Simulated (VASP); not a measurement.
**CsPbBr3: from the relaxed cell to its vibrations**

What lattice, stiffness and vibrations does CsPbBr3 have at one level of theory? The starting structure is a measured crystal structure from the Crystallography Open Database. All runs use LDA.

Main program and level: VASP 6.6.1; Kohn-Sham DFT with plane waves and PAW; LDA.

### Step 1. Starting point

The structure is cubic, space group Pm-3m (No. 221). Conventional cell: a = 5.870 Å, b = 5.870 Å, c = 5.870 Å, α = 90.00°, β = 90.00°, γ = 90.00°. Nearest to Pb lie 6 Br at 2.94 Å. Nearest to Cs lie 12 Br at 4.15 Å. Nearest to Br lie 2 Pb at 2.94 Å and 4 Cs at 4.15 Å. Farther neighbours and most contacts between anions are not listed.

### Step 2. Relaxation

This run starts from the cell of an earlier relaxation, which isn't shown; the restart sets up the plane waves anew.

Input file INCAR:

```
SYSTEM = CsPbBr3
PREC = Accurate
ENCUT = 500
EDIFF = 1E-07
NELM = 100
ISMEAR = 0
SIGMA = 0.03
LREAL = .FALSE.
ALGO = Normal
GGA = CA
NBANDS = 28
LORBIT = 11
LWAVE = .FALSE.
LCHARG = .FALSE.
KPAR = 8
IBRION = 2
NSW = 50
ISIF = 3
EDIFFG = -0.002
```

Input file POSCAR:

```
CsPbBr3
1.0
    5.7848932722      0.0000000000      0.0000000000
    0.0000000000      5.7848932722      0.0000000000
    0.0000000000      0.0000000000      5.7848932722
Pb Cs Br
1 1 3
Direct
    0.5000000000      0.5000000000      0.5000000000
    0.0000000000      0.0000000000      0.0000000000
    0.5000000000      0.5000000000      0.0000000000
    0.5000000000      0.0000000000      0.5000000000
    0.0000000000      0.5000000000      0.5000000000
```

Input file KPOINTS:

```
Automatic mesh
0
Gamma
4 4 4
0 0 0
```

PAW data sets: Pb_d, Cs_sv and Br (LDA family, release 64).

Launch:

```console
$ mpirun -np 8 vasp_std
```

Output:

```text
[banner, memory and clock lines left out]
running    8 mpi-ranks, on    1 nodes
 distrk:  each k-point on    1 cores,    8 groups
 distr:  one band on    1 cores,    1 groups

 POSCAR found type information on POSCAR PbCsBr
 POSCAR found :  3 types and       5 ions
|                                                                             |
|           W    W    AA    RRRRR   N    N  II  N    N   GGGG   !!!           |
|           W    W   A  A   R    R  NN   N  II  NN   N  G    G  !!!           |
|           W    W  A    A  R    R  N N  N  II  N N  N  G       !!!           |
|           W WW W  AAAAAA  RRRRR   N  N N  II  N  N N  G  GGG   !            |
|           WW  WW  A    A  R   R   N   NN  II  N   NN  G    G                |
|           W    W  A    A  R    R  N    N  II  N    N   GGGG   !!!           |
|                                                                             |
|     For optimal performance we recommend to set                             |
|       NCORE = 2 up to number-of-cores-per-socket                            |
|     NCORE specifies how many cores store one orbital (NPAR=cpu/NCORE).      |
|     This setting can greatly improve the performance of VASP for DFT.       |
|     The default, NCORE=1 might be grossly inefficient on modern             |
|     multi-core architectures or massively parallel machines. Do your [...]  |
|     Unfortunately you need to use the default for GW and RPA                |
|     calculations (for HF NCORE is supported but not extensively tested      |
|     yet).                                                                   |
|                                                                             |

 LDA part: xc-table for (Slater(with rela. corr.)+CA(PZ))
 , standard interpolation
 POSCAR, INCAR and KPOINTS ok, starting setup
 FFT: planning ... GRIDC
 FFT: planning ... GRID_SOFT
 FFT: planning ... GRID
 WAVECAR not read
 entering main loop
       N       E                     dE             d eps       ncg     rms          rms(c)
DAV:   1     0.390355169115E+03    0.39036E+03   -0.18580E+04   560   0.137E+03
DAV:   2     0.321900982890E+02   -0.35817E+03   -0.34302E+03   640   0.316E+02
DAV:   3    -0.163758761909E+02   -0.48566E+02   -0.47985E+02   696   0.126E+02
DAV:   4    -0.182506779435E+02   -0.18748E+01   -0.18696E+01   664   0.302E+01
DAV:   5    -0.183139547404E+02   -0.63277E-01   -0.63208E-01   728   0.512E+00    0.455E+00
DAV:   6    -0.178604993667E+02    0.45346E+00   -0.76696E-01   800   0.885E+00    0.274E+00
DAV:   7    -0.178060100331E+02    0.54489E-01   -0.37322E-01   816   0.367E+00    0.956E-01
DAV:   8    -0.178042602970E+02    0.17497E-02   -0.50131E-02   776   0.184E+00    0.162E-01
DAV:   9    -0.178032160261E+02    0.10443E-02   -0.66433E-03   820   0.677E-01    0.882E-02
DAV:  10    -0.178032080630E+02    0.79631E-05   -0.51806E-04   720   0.150E-01    0.294E-02
DAV:  11    -0.178032117739E+02   -0.37109E-05   -0.72904E-05   828   0.648E-02    0.112E-02
DAV:  12    -0.178032111802E+02    0.59364E-06   -0.78469E-06   820   0.294E-02    0.553E-03
DAV:  13    -0.178032108455E+02    0.33476E-06   -0.11802E-06   804   0.103E-02    0.265E-03
DAV:  14    -0.178032107946E+02    0.50862E-07   -0.55655E-07   652   0.601E-03
   1 F= -.17803211E+02 E0= -.17803211E+02  d E =-.178032E+02
 curvature:   0.00 expect dE= 0.000E+00 dE for cont linesearch  0.000E+00
 trial: gam= 0.00000 g(F)=  0.000E+00 g(S)=  0.103E-05 ort = 0.000E+00 (trialstep = 0.100E+01)
 search vector abs. value=  0.103E-05
 reached required accuracy - stopping structural energy minimisation
```

Wall time 11 s (8 MPI ranks of Intel Xeon Platinum 8488C (Sapphire Rapids), shared host); peak memory 2.1 GiB; 79 s of CPU time.

The logs omit lines about the potential files and the build; timing stands in the text.

From OUTCAR (step 2):

```text
ion  position               nearest neighbor table
   1  0.500  0.500  0.500-   3 2.89   4 2.89   5 2.89   3 2.89   4 2.89   5 2.89
   2  0.000  0.000  0.000-
   3  0.500  0.500  0.000-   1 2.89   1 2.89
   4  0.500  0.000  0.500-   1 2.89   1 2.89
   5  0.000  0.500  0.500-   1 2.89   1 2.89

  LATTYP: Found a simple cubic cell.
 ALAT       =     5.7848932722

 Subroutine GETGRP returns: Found 48 space group operations
 (whereof 48 operations were pure point group operations)

The static configuration has the point symmetry O_h .

 Found     10 irreducible k-points:

   k-points           NKPTS =     10   k-points in BZ     NKDIM =     10   number of bands    NBANDS=     28

   dimension x,y,z NGX =    42 NGY =   42 NGZ =   42
   dimension x,y,z NGXF=    84 NGYF=   84 NGZF=   84

   ENCUT  =  500.0 eV  36.75 Ry    6.06 a.u.  10.55 10.55 10.55*2*pi/ulx,y,z

   NELECT =      44.0000    total number of electrons

 k-points in reciprocal lattice and weights: Automatic mesh
   0.00000000  0.00000000  0.00000000       0.016
   0.25000000  0.00000000  0.00000000       0.094
   0.50000000  0.00000000  0.00000000       0.047
   0.25000000  0.25000000  0.00000000       0.188
   0.50000000  0.25000000  0.00000000       0.188
   0.50000000  0.50000000  0.00000000       0.047
   0.25000000  0.25000000  0.25000000       0.125
   0.50000000  0.25000000  0.25000000       0.188
   0.50000000  0.50000000  0.25000000       0.094
   0.50000000  0.50000000  0.50000000       0.016

 average (electrostatic) potential at core
       1 -95.6566       2 -48.4717       3 -69.7978       4 -69.7978       5 -69.7978

 E-fermi :   1.8535

 k-point     1 :       0.0000    0.0000    0.0000
  band No.  band energies     occupation
    ...
     18      -0.7836      2.00000
     19      -0.7836      2.00000
     20      -0.6393      2.00000
     21      -0.6393      2.00000
     22      -0.6393      2.00000
     23       4.1256      0.00000
     24       5.2253      0.00000
     25       5.2253      0.00000
     26       6.0528      0.00000
     27       6.0528      0.00000
    ...

 k-point     2 :       0.2500    0.0000    0.0000
  band No.  band energies     occupation
    ...
     18      -0.8586      2.00000
     19      -0.8586      2.00000
     20      -0.7112      2.00000
     21      -0.7112      2.00000
     22      -0.6051      2.00000
     23       4.7609      0.00000
     24       5.6130      0.00000
     25       5.7194      0.00000
     26       5.8846      0.00000
     27       6.2664      0.00000
    ...

 k-point     3 :       0.5000    0.0000    0.0000
  band No.  band energies     occupation
    ...
     18      -0.9417      2.00000
     19      -0.9417      2.00000
     20      -0.7745      2.00000
     21      -0.7745      2.00000
     22       0.0970      2.00000
     23       4.0205      0.00000
     24       5.6753      0.00000
     25       6.2608      0.00000
     26       6.3632      0.00000
     27       6.6506      0.00000
    ...

  Total       -0.0059705     -0.0059705     -0.0059705      0.0000000      0.0000000      0.0000000
  in kB       -0.0494127     -0.0494127     -0.0494127      0.0000000      0.0000000      0.0000000
  external PRESSURE =      -0.0494127 kB  Pullay stress =       0.0000000 kB

  energy-cutoff  :      500.00
  volume of cell :      193.59
      direct lattice vectors                 reciprocal lattice vectors
     5.784893272  0.000000000  0.000000000     0.172864036  0.000000000  0.000000000
     0.000000000  5.784893272  0.000000000     0.000000000  0.172864036  0.000000000
     0.000000000  0.000000000  5.784893272     0.000000000  0.000000000  0.172864036

 POSITION                                       TOTAL-FORCE (eV/Angst)
 -----------------------------------------------------------------------------------
      2.89245      2.89245      2.89245         0.000000      0.000000      0.000000
      0.00000      0.00000      0.00000         0.000000      0.000000      0.000000
      2.89245      2.89245      0.00000         0.000000      0.000000      0.000000
      2.89245      0.00000      2.89245         0.000000      0.000000      0.000000
      0.00000      2.89245      2.89245         0.000000      0.000000      0.000000
 -----------------------------------------------------------------------------------
    total drift:                                0.000000     -0.000000     -0.000000

  FREE ENERGIE OF THE ION-ELECTRON SYSTEM (eV)
  ---------------------------------------------------
  free  energy   TOTEN  =       -17.8032107946 eV

  energy  without entropy=      -17.8032107946  energy(sigma->0) =      -17.80321079

 reached required accuracy - stopping structural energy minimisation

 total charge
# of ion       s       p       d       tot
------------------------------------------
    1        1.503   0.517   9.855  11.875
    2        1.826   4.685   0.014   6.525
    3        1.613   3.241   0.009   4.864
    4        1.613   3.241   0.009   4.864
    5        1.613   3.241   0.009   4.864
--------------------------------------------------
tot          8.168  14.926   9.898  32.992

[... 3 further parts left out ...]
```

CONTCAR:

```
CsPbBr3
   1.00000000000000
     5.7848932721999997    0.0000000000000000    0.0000000000000000
     0.0000000000000000    5.7848932721999997    0.0000000000000000
     0.0000000000000000    0.0000000000000000    5.7848932721999997
  Pb              Cs              Br
     1     1     3
Direct
     0.5000000000000000    0.5000000000000000    0.5000000000000000
     0.0000000000000000    0.0000000000000000    0.0000000000000000
     0.5000000000000000    0.5000000000000000    0.0000000000000000
     0.5000000000000000    0.0000000000000000    0.5000000000000000
     0.0000000000000000    0.5000000000000000    0.5000000000000000
```

The run keeps the 48 symmetry operations of its start, so it cannot find a distortion of lower symmetry.

The relaxed cell holds 38.718 Å³ an atom, with a = 5.785 Å (-1.4 % against the database cell). Pressures at 0.985 and 1.015 times this volume, from two more relaxations that aren't shown, give a bulk modulus of 25.4 GPa.

### Step 3. Elastic constants

Input file INCAR:

```
SYSTEM = CsPbBr3
PREC = Accurate
ENCUT = 700
EDIFF = 1E-08
NELM = 100
ISMEAR = 0
SIGMA = 0.03
LREAL = .FALSE.
ALGO = Normal
GGA = CA
NBANDS = 28
LORBIT = 11
LWAVE = .FALSE.
LCHARG = .FALSE.
KPAR = 8
IBRION = 6
NFREE = 2
POTIM = 0.015
ISIF = 3
NSW = 1
```

POSCAR is that of step 2.

Input file KPOINTS:

```
Automatic mesh
0
Gamma
6 6 6
0 0 0
```

Launch:

```console
$ mpirun -np 8 vasp_std
```

Output:

```text
[banner, memory and clock lines left out]
running    8 mpi-ranks, on    1 nodes
[...]
[... a notice as in an earlier step ...]

 LDA part: xc-table for (Slater(with rela. corr.)+CA(PZ))
 , standard interpolation
 POSCAR, INCAR and KPOINTS ok, starting setup
[...]
entering main loop
       N       E                     dE             d eps       ncg     rms          rms(c)
DAV:   1     0.438105451469E+03    0.43811E+03   -0.22194E+04  1120   0.177E+03
DAV:   2     0.384280350517E+02   -0.39968E+03   -0.38497E+03  1296   0.353E+02
DAV:   3    -0.160430909577E+02   -0.54471E+02   -0.53794E+02  1424   0.137E+02
DAV:   4    -0.182695969792E+02   -0.22265E+01   -0.22193E+01  1372   0.318E+01
[...]
DAV:  14    -0.178449366619E+02    0.53034E-07   -0.75790E-07  1680   0.653E-03    0.108E-03
DAV:  15    -0.178449366485E+02    0.13383E-07   -0.77194E-08  1452   0.211E-03    0.593E-04
DAV:  16    -0.178449366476E+02    0.98635E-09   -0.74029E-09   756   0.770E-04
   1 F= -.17844937E+02 E0= -.17844937E+02  d E =-.134990E-14
[...]
2 F= -.17834868E+02 E0= -.17834868E+02  d E =-.324046E-13
   3 F= -.17838493E+02 E0= -.17838493E+02  d E =-.594085E-23
   4 F= -.17834868E+02 E0= -.17834868E+02  d E =-.324723E-13
   5 F= -.17838493E+02 E0= -.17838493E+02  d E =-.594791E-23
   6 F= -.17834868E+02 E0= -.17834868E+02  d E =-.324734E-13
   7 F= -.17838493E+02 E0= -.17838493E+02  d E =-.594956E-23
   8 F= -.17844432E+02 E0= -.17844432E+02  d E =-.118081E-14
   9 F= -.17844432E+02 E0= -.17844432E+02  d E =-.118664E-14
  10 F= -.17844432E+02 E0= -.17844432E+02  d E =-.118725E-14
  11 F= -.17844432E+02 E0= -.17844432E+02  d E =-.118866E-14
  12 F= -.17844432E+02 E0= -.17844432E+02  d E =-.118728E-14
  13 F= -.17844432E+02 E0= -.17844432E+02  d E =-.118617E-14
  14 F= -.17844631E+02 E0= -.17844631E+02  d E =-.139918E-14
  15 F= -.17844631E+02 E0= -.17844631E+02  d E =-.139234E-14
  16 F= -.17844938E+02 E0= -.17844938E+02  d E =-.130641E-14
  17 F= -.17844938E+02 E0= -.17844938E+02  d E =-.130305E-14
  18 F= -.17844935E+02 E0= -.17844935E+02  d E =-.116263E-14
  19 F= -.17844935E+02 E0= -.17844935E+02  d E =-.116213E-14
  20 F= -.17844593E+02 E0= -.17844593E+02  d E =-.125355E-14
  21 F= -.17844593E+02 E0= -.17844593E+02  d E =-.125333E-14
 Finite differences progress:
  Degree of freedom:  10/ 10
  Displacement:        2/  2
  Total:              20/ 20
```

Run time: 14 min. Hardware: 8 MPI ranks; peak memory 9.1 GiB.

From OUTCAR (step 3):

```text
  Total       -0.1537924     -0.1537924     -0.1487297      0.0000000     -0.0000000      0.0000000
  in kB       -1.2727976     -1.2727976     -1.2308983      0.0000000     -0.0000000      0.0000000
  external PRESSURE =      -1.2588312 kB  Pullay stress =       0.0000000 kB

 POSITION                                       TOTAL-FORCE (eV/Angst)
 -----------------------------------------------------------------------------------
      2.89245      2.89245      2.89245        -0.000000      0.000000     -0.038825
      0.00000      0.00000      0.00000         0.000000      0.000000     -0.001410
      2.89245      2.89245     -0.01500         0.000000      0.000000      0.045777
      2.89245      0.00000      2.89245        -0.000000      0.000000     -0.002771
      0.00000      2.89245      2.89245         0.000000      0.000000     -0.002771
 -----------------------------------------------------------------------------------
    total drift:                               -0.000004     -0.000000      0.000030

  FREE ENERGIE OF THE ION-ELECTRON SYSTEM (eV)
  ---------------------------------------------------
  free  energy   TOTEN  =       -17.8445927884 eV

  energy  without entropy=      -17.8445927884  energy(sigma->0) =      -17.84459279

[... 3 further parts left out ...]
[key lines of the parts left out:]
E-fermi :   1.8385
```

The last energy, forces and stress in OUTCAR belong to the last displaced cell, not to that of POSCAR.

The elastic tensor has C11 = 60.9, C12 = 7.0, C44 = 3.7 GPa; its Hill averages are a bulk modulus of 25.0 and a shear modulus of 9.3 GPa.

### Step 4. Modes of the relaxed cell

Input file INCAR:

```
SYSTEM = CsPbBr3
PREC = Accurate
ENCUT = 500
EDIFF = 1E-08
NELM = 100
ISMEAR = 0
SIGMA = 0.03
LREAL = .FALSE.
ALGO = Normal
GGA = CA
NBANDS = 28
LORBIT = 11
LWAVE = .FALSE.
LCHARG = .FALSE.
KPAR = 8
IBRION = 8
LEPSILON = .TRUE.
LPEAD = .TRUE.
ISIF = 2
```

POSCAR is that of step 3.

KPOINTS is that of step 3.

Launch:

```console
$ mpirun -np 8 vasp_std
```

Output:

```text
[... set-up lines as in an earlier step ...]
 entering main loop
       N       E                     dE             d eps       ncg     rms          rms(c)
DAV:   1     0.394626111200E+03    0.39463E+03   -0.18707E+04  1120   0.138E+03
DAV:   2     0.274926155975E+02   -0.36713E+03   -0.35457E+03  1332   0.317E+02
DAV:   3    -0.167648069886E+02   -0.44257E+02   -0.43878E+02  1392   0.118E+02
DAV:   4    -0.182890373341E+02   -0.15242E+01   -0.15194E+01  1396   0.280E+01
[...]
DAV:  14    -0.178447789494E+02    0.61442E-07   -0.78968E-07  1652   0.641E-03    0.109E-03
DAV:  15    -0.178447789342E+02    0.15182E-07   -0.79402E-08  1548   0.207E-03    0.625E-04
DAV:  16    -0.178447789334E+02    0.85674E-09   -0.71839E-09   784   0.726E-04
   1 F= -.17844779E+02 E0= -.17844779E+02  d E =-.140505E-14
 Linear response reoptimize wavefunctions to high precision
DAV:   1    -0.178447789336E+02   -0.18599E-09   -0.21220E-09   804   0.406E-04
DAV:   2    -0.178447789336E+02   -0.46384E-10   -0.57385E-10   752   0.169E-04
 Linear response to external field (no local field effect), progress :
[...]
RMM:  12    -0.149030377984E+00   -0.62464E-09   -0.36869E-08  6946   0.136E-04    0.237E-06
 first order change of Fermi-energy  -0.14127E-04
 force on displaced ion       3 direction 1 :  -0.027   0.000   0.000
 Born effective charge ion    3 direction 1 :  -0.701   0.000   0.000
 Linear response progress:
  Degree of freedom:   4/  4
       N       E                     dE             d eps       ncg     rms          rms(c)
RMM:   1    -0.149271821812E+00   -0.14927E+00    0.99329E-02  4503   0.135E+00
RMM:   2    -0.148445943155E+00    0.82588E-03   -0.33171E-03  3646   0.363E-01    0.115E-01
RMM:   3    -0.148901455122E+00   -0.45551E-03   -0.75046E-04  3818   0.149E-01    0.514E-02
RMM:   4    -0.149299383272E+00   -0.39793E-03   -0.13829E-04  3716   0.554E-02    0.889E-03
[...]
RMM:  16    -0.149343529900E+00    0.48638E-08    0.34703E-07  3603   0.826E-05    0.139E-07
RMM:  17    -0.149343530455E+00   -0.55495E-09    0.37055E-07  3465   0.821E-05    0.105E-07
RMM:  18    -0.149343530766E+00   -0.31080E-09    0.37244E-07  3459   0.818E-05    0.542E-08
 first order change of Fermi-energy  -0.25051E-03
 force on displaced ion       3 direction 3 :  -0.000  -0.000  -3.064
 Born effective charge ion    3 direction 3 :   0.000   0.000  -4.320
 Born effective charges drift removed
 Linear response finished
```

Wall time 6.5 min (8 MPI ranks); peak memory 7.8 GiB; 51 min of CPU time.

Parts of OUTCAR (step 4):

```text
  Total       -0.1706528     -0.1706528     -0.1706528     -0.0000000     -0.0000000      0.0000000
  in kB       -1.4123358     -1.4123358     -1.4123358     -0.0000000     -0.0000000      0.0000000
  external PRESSURE =      -1.4123358 kB  Pullay stress =       0.0000000 kB

 MACROSCOPIC STATIC DIELECTRIC TENSOR (including local field effects in DFT)
 ------------------------------------------------------
           5.196400     0.000000     0.000000
           0.000000     5.196400     0.000000
          -0.000000     0.000000     5.196400
 ------------------------------------------------------

 MACROSCOPIC STATIC DIELECTRIC TENSOR IONIC CONTRIBUTION
 ------------------------------------------------------
           6.544601     0.000000     0.000000
          -0.000000     6.544601    -0.000000
          -0.000000    -0.000000     6.544601
 ------------------------------------------------------

[... 3 parts as in an earlier step ...]
```

The zone-centre modes at 38.718 Å³ an atom are T1u (3) 116.1, T1u (2) 32.5, T2u -7.3, T1u (1) -21.8 cm⁻¹.

### Rerun: too coarse a k mesh for the dielectric tensor

The dielectric tensor of the phonon run in step 4 comes from a 6×6×6 mesh. It converges far more slowly with the k mesh than the energy does, because the transitions with the least energy weigh most and often lie in a small part of the zone. VASP doesn't warn of that, so only denser meshes can show it.

The rerun has a denser mesh (without the modes, to save time). Changes to INCAR:

```diff
-IBRION = 8
```

KPOINTS:

```
Automatic mesh
0
Gamma
12 12 12
0 0 0
```

The runs of the test:

| run | k mesh | ε∞ xx | Born charge zz of the first Br (e) | wall time |
| --- | --- | --- | --- | --- |
| first run | 6×6×6 | 5.196 | -4.320 | 6.5 min |
| the same again | 6×6×6 | 5.196 | -4.320 | 4.6 min |
| test | 9×9×9 | 5.306 | -4.299 | 3.4 min |
| rerun | 12×12×12 | 5.319 | -4.302 | 7.6 min |

The last step of the series changes these results by at most 0.014 in ε∞ and 0.003 e, which is about how well the rerun is converged in this setting. The first run was on 8 MPI ranks of Intel Xeon Platinum 8488C (Sapphire Rapids), shared host. The new runs used another build of VASP 6.6.1, on 16 MPI ranks of AMD EPYC (Zen 3) in a virtual machine, shared host.

ε∞ xx goes from 5.196 to 5.319 (+2.4 %). These values supersede the first ones. Other numbers and conclusions above still rest on the first settings, and may be off too.

(Continued in part 2 of 2.)

[Lines on the potential files, build, host, timing and source positions are cut from VASP's logs without a mark.]

[Logs are printed without paths, hosts, clocks, repeated set-up lines and the standing remarks that a program may print on its own settings, such as how far it seeks lower states.]

[Hosts, paths, dates, database ids (printed as entryN), source tags and the programs' standing remarks are cut or masked in the printed files.]
